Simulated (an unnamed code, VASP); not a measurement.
# WO2 in two plane-wave programs, part 2 of 2

One calculation is typed for both programs; each brings its own data sets. How far apart do they land? Of the first pair: The structure shown is the end of the unnamed-code relaxation below.

VASP 6.6.1 and the unnamed code.

So far: Set-up; the unnamed code: relaxation, LDA; VASP: single point, LDA, relaxed cell, pair 1; Differences.

## Step 6: VASP: single point, LDA, start cell, pair 2

Level of this step: LDA, no spin polarisation; plane waves and PAW (W, O) (VASP).

The same cell, functional (in two slightly different forms), mesh and smearing now go to VASP, with its own data sets.

File INCAR:

```
SYSTEM = WO2
PREC = Accurate
ENCUT = 520
EDIFF = 1E-06
NELM = 120
ISMEAR = 0
SIGMA = 0.02
LREAL = .FALSE.
ALGO = Normal
GGA = CA
NBANDS = 15
LASPH = .TRUE.
LORBIT = 11
LWAVE = .FALSE.
LCHARG = .FALSE.
ISIF = 2
LDIPOL = .TRUE.
IDIPOL = 3
DIPOL = 0.5 0.5 0.348
LVHAR = .TRUE.
GGA_COMPAT = .FALSE.
EFERMI = MIDGAP
NELMDL = -8
KPAR = 2
```

File POSCAR:

```
WO2
1.0
    2.8199990000      0.0000000000      0.0000000000
   -1.4100000000      2.4421910000      0.0000000000
    0.0000000000      0.0000000000     28.7000000000
W O
1 2
Direct
    0.3333333833      0.6666665302      0.3484320557
    0.6666669713      0.3333334698      0.3911149826
    0.6666669713      0.3333334698      0.3057491289
```

File KPOINTS:

```
Automatic mesh
0
Gamma
12 12 1
0 0 0
```

Potentials, in the order of the species: W and O (LDA family, release 64).

Run with:

```bash
$ mpirun -np 2 vasp_std
```

Numbers of over 12 decimals in the logs are rounded to 6 here.

Log:

```text
[... set-up lines as in an earlier step ...]
 entering main loop
       N       E                     dE             d eps       ncg     rms          rms(c)
DAV:   1     0.159318901192E+03    0.15932E+03   -0.67045E+03   586   0.878E+02
DAV:   2    -0.172078657387E+02   -0.17653E+03   -0.16411E+03   988   0.210E+02
DAV:   3    -0.357952175540E+02   -0.18587E+02   -0.18416E+02   822   0.892E+01
DAV:   4    -0.360598307673E+02   -0.26461E+00   -0.26404E+00   648   0.125E+01
[...]
DAV:  20    -0.315660768125E+02   -0.85646E-05   -0.33569E-07   658   0.195E-03    0.140E-03
DAV:  21    -0.315660787396E+02   -0.19271E-05   -0.72919E-08   614   0.105E-03    0.145E-04
DAV:  22    -0.315660793054E+02   -0.56580E-06   -0.20490E-08   565   0.622E-04
   1 F= -.31566079E+02 E0= -.31566079E+02  d E =0.000000E+00
```

OUTCAR, selected parts (step 6):

```text
  Total       -1.6617705     -1.6617708     -0.8446476      0.0000003      0.0000000      0.0000000
  in kB      -13.4701103    -13.4701128     -6.8466112      0.0000028      0.0000000      0.0000000
  external PRESSURE =     -11.2622781 kB  Pullay stress =       0.0000000 kB

 POSITION                                       TOTAL-FORCE (eV/Angst)
 -----------------------------------------------------------------------------------
     -0.00000      1.62813     10.00000        -0.000000     -0.000000     -0.000000
      1.41000      0.81406     11.22500         0.000000      0.000000     -0.321945
      1.41000      0.81406      8.77500         0.000000      0.000000      0.321945
 -----------------------------------------------------------------------------------
    total drift:                               -0.001568     -0.000865      0.000019

  FREE ENERGIE OF THE ION-ELECTRON SYSTEM (eV)
  ---------------------------------------------------
  free  energy   TOTEN  =       -31.5660793054 eV

  energy  without entropy=      -31.5660793054  energy(sigma->0) =      -31.56607931

[... 1 part as in an earlier step ...]

[... 2 further parts left out ...]
[key lines of the parts left out:]
E-fermi :  -4.0332
```

The run ends at a pressure of -1.13 GPa, with forces up to 0.32 eV/Å.

## Step 7: Side by side

What differs besides the data sets and the points named for the pairs above, as far as they apply: the data sets hold 26 valence electrons in the unnamed code (on its PAW soft_1 files) and 18 in VASP; the unnamed code takes its cutoff from its data sets, VASP runs at 520 eV. Total energies have different zeros and are not compared.

Forces (eV/Å; atoms numbered as in POSCAR):

```tsv
atom	unnamed code x, y, z	VASP x, y, z
W1	0.000, 0.000, 0.000	0.000, 0.000, 0.000
O2	0.000, 0.000, -0.502	0.000, 0.000, -0.322
O3	0.000, 0.000, 0.502	0.000, 0.000, 0.322
```

The forces differ by 85 meV/Å r.m.s., which is 55.8 % of the r.m.s. force of 0.152 eV/Å (both taken over all components). Where the cell holds vacuum, a pressure given here is an average over it and none of the material.

## Step 8: unnamed code: relaxation, LDA

This run makes the geometry at which the two programs are then compared.

The structure compared here is the end of the unnamed-code relaxation.

This is the run of step 5 again, met here at its other cell.

## Step 9: VASP: single point, LDA, relaxed cell, pair 3

The same cell, functional (in two slightly different forms), mesh and smearing now go to VASP, with its own data sets.

INCAR is that of step 6.

File POSCAR:

```
WO2
1.0
    2.7927317448      0.0000000000      0.0000000000
   -1.3963658724      2.4185766370      0.0000000000
    0.0000000000      0.0000000000     28.7000000000
W O
1 2
Direct
    0.3333333333      0.6666666667      0.3484320557
    0.6666666667      0.3333333333      0.3908030299
    0.6666666667      0.3333333333      0.3060610816
```

KPOINTS is that of step 6.

Run with:

```bash
$ mpirun -np 2 vasp_std
```

Log:

```text
[... set-up lines as in an earlier step ...]
 entering main loop
       N       E                     dE             d eps       ncg     rms          rms(c)
DAV:   1     0.171464101438E+03    0.17146E+03   -0.68120E+03   578   0.892E+02
DAV:   2    -0.150302712657E+02   -0.18649E+03   -0.17057E+03  1010   0.213E+02
DAV:   3    -0.356893322192E+02   -0.20659E+02   -0.20489E+02   815   0.938E+01
DAV:   4    -0.359841672955E+02   -0.29484E+00   -0.29381E+00   726   0.134E+01
[...]
DAV:  20    -0.315790255765E+02   -0.56254E-05   -0.11529E-07   642   0.155E-03    0.203E-03
DAV:  21    -0.315790271710E+02   -0.15944E-05   -0.35997E-08   649   0.885E-04    0.586E-04
DAV:  22    -0.315790275338E+02   -0.36284E-06   -0.10408E-08   607   0.511E-04
   1 F= -.31579028E+02 E0= -.31579028E+02  d E =0.000000E+00
```

From OUTCAR (step 9):

```text
  Total        0.3449992      0.3449992      0.4812285      0.0000000     -0.0000000      0.0000000
  in kB        2.8513972      2.8513972      3.9773241      0.0000000     -0.0000000      0.0000000
  external PRESSURE =       3.2267062 kB  Pullay stress =       0.0000000 kB

 POSITION                                       TOTAL-FORCE (eV/Angst)
 -----------------------------------------------------------------------------------
     -0.00000      1.61238     10.00000         0.000000     -0.000000     -0.000000
      1.39637      0.80619     11.21605        -0.000000      0.000000      0.221033
      1.39637      0.80619      8.78395        -0.000000      0.000000     -0.221033
 -----------------------------------------------------------------------------------
    total drift:                               -0.000000      0.000000     -0.000011

  FREE ENERGIE OF THE ION-ELECTRON SYSTEM (eV)
  ---------------------------------------------------
  free  energy   TOTEN  =       -31.5790275338 eV

  energy  without entropy=      -31.5790275338  energy(sigma->0) =      -31.57902753

[... 1 part as in an earlier step ...]

[... 2 further parts left out ...]
[key lines of the parts left out:]
E-fermi :  -3.9172
```

The run ends at a pressure of 0.32 GPa, with forces up to 0.22 eV/Å.

## Step 10: Comparison

What differs besides the data sets and the points named for the pairs above, as far as they apply: the data sets hold 26 valence electrons in the unnamed code (on its PAW soft_1 files) and 18 in VASP. Total energies have different zeros and are not compared.

Both answers:

```tsv
quantity	unnamed code	VASP	difference
gap on the k mesh (eV)	1.409	1.372	+0.036
```

Forces (eV/Å; atoms numbered as in POSCAR):

```tsv
atom	unnamed code x, y, z	VASP x, y, z
W1	0.000, 0.000, 0.000	0.000, 0.000, 0.000
O2	0.000, 0.000, 0.001	0.000, 0.000, 0.221
O3	0.000, 0.000, -0.001	0.000, 0.000, -0.221
```

The forces differ by 104 meV/Å r.m.s., where the r.m.s. force is 0.000 eV/Å in the unnamed code and 0.104 eV/Å in VASP: the atoms lie near their places of rest in the unnamed code, so a percentage would say little (all taken over all components). A gap on the mesh is an upper bound, since the band edges may lie between its points; neither run holds spin-orbit coupling, which can move the band edges of a compound of W. Where the cell holds vacuum, a pressure given here is an average over it and none of the material.

## Step 11: What came out

| Quantity | Value |
| --- | --- |
| r.m.s. force difference (single point, LDA, relaxed cell, pair 1) | 104 meV/Å |
| r.m.s. force difference (single point, LDA, start cell, pair 2) | 85 meV/Å |
| r.m.s. force difference (single point, LDA, relaxed cell, pair 3) | 104 meV/Å |

**Reading.** The r.m.s. force difference is 104 meV/Å (single point, LDA, relaxed cell, pair 3), beyond the 12 meV/Å picked in this series as the mark of a large difference. The data sets hold unlike numbers of valence electrons (26 in the unnamed code and 18 in VASP), so part of the differences may come from the potentials. What causes the difference of the single point, LDA, relaxed cell, pair 1 pair stays open here. What causes the difference of the single point, LDA, start cell, pair 2 pair stays open here. What causes the difference of the single point, LDA, relaxed cell, pair 3 pair stays open here. 3 further pairs of this series are not shown here. How closely two codes agree says nothing of how well the functional describes the real material.

[Lines on the potential files, build, host, timing and source positions are cut from VASP's logs without a mark.]

[Logs are printed without paths, hosts, clocks, repeated set-up lines and the standing remarks that a program may print on its own settings, such as how far it seeks lower states.]

[Hosts, paths, dates, database ids (printed as entryN), source tags and the programs' standing remarks are cut or masked in the printed files.]

[VASP runs that did not converge can be left out without a line of their own.]
